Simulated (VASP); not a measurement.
The system is NdH3.

```
Nd H
1.0
     4.48927    0.00000    0.00000
     0.00000    4.48927    0.00000
     0.00000    0.00000    4.48927
Nd H
1 3
Direct
  0.00000 0.00000 0.00000
  0.50000 0.00000 0.00000
  0.00000 0.50000 0.00000
  0.00000 0.00000 0.50000
```

The cell was generated, and may not be a known phase.

```yaml
Program: VASP 6.6.1
Task: relaxation of cell and atoms
Functional: PBE
Potentials_or_basis: VASP PAW PBE potentials, release 64 (Nd, H)
Cutoff: 600 eV
k_mesh: 6 × 6 × 6
Occupations: gaussian, width 0.02 eV
Spin: no spin polarisation
```

At the start: pressure -0.9 GPa; volume 22.62 Å³/atom.

**Question.** How do energy, volume and symmetry change on relaxing?

**Answer.** Over 4 steps the energy falls by 2.1 meV/atom and the volume is 21.87 Å³/atom (-3.3 %); space group Pm-3m (No. 221, to 0.1 Å) before and after.

Step by step:
```tsv
step	energy change (eV)	largest force (eV/Å)	pressure (GPa)	volume (Å³)
1	0.0000	0.0000	-0.88	90.47
2	-0.0066	0.0000	-0.43	88.85
3	-0.0082	0.0000	0.14	87.06
4	-0.0084	0.0000	0.02	87.49
```

Final structure:
```
Nd H
1.0
     4.43932    0.00000    0.00000
     0.00000    4.43932    0.00000
     0.00000    0.00000    4.43932
Nd H
1 3
Cartesian
  0.0000 0.0000 0.0000
  2.2197 0.0000 0.0000
  0.0000 2.2197 0.0000
  0.0000 0.0000 2.2197
```

Caveat: the highest band isn't always empty, so the run may have too few bands; an odd number of electrons without spin polarisation forces a metal; a magnetic or distorted state may lie lower; semilocal functionals describe open f shells poorly, which spoils levels, moments and volumes.

Timing: the PBE cell relaxation behind this (4 atoms in its input) needed 19 min of wall time on one MPI rank of Intel Xeon 8259CL. Command: `mpirun -np 1 vasp_std > vasp.out`. The host was shared with other jobs, which can slow a run.

Refining the calculation:

There is a warning in the output of the VASP run above:

```
Your highest band is occupied at some k-points! Unless you are
performing a calculation for an insulator or semiconductor, without
unoccupied bands, you have included TOO FEW BANDS!! Please increase
the parameter NBANDS in file INCAR to ensure that the highest band
is unoccupied at all k-points. It is always recommended to include
a few unoccupied bands to accelerate the convergence of
molecular-dynamics runs (even for insulators or semiconductors),
since the presence of unoccupied bands improves wavefunction
prediction and helps to suppress 'band-crossings'.
```

With 12 bands the highest one wasn't always empty. A run without an empty band can't tell whether further states should be occupied, and if they should, its results are off.

So the calculation was run again with this line in the INCAR, all else as before:

```
NBANDS = 18
```

The warning no longer appears.

|  | first run | second run |
| --- | --- | --- |
| energy per atom, σ → 0 (eV) | -3.6667 | -3.7072 |
| relaxed volume per atom (Å³) | 21.87 | 21.92 |
| relaxed length of the first cell vector (Å) | 4.439 | 4.442 |

With the change the energy per atom falls by 0.0405 eV. As far as this setting goes, the second run's values are the better ones. The other settings and the input cell are as before, and weren't tested.

Both runs used VASP 6.6.1, the later one in a build with local bug fixes that don't change this comparison. The second took 87 s on one core of an Intel Xeon 6975P-C, on a shared host.
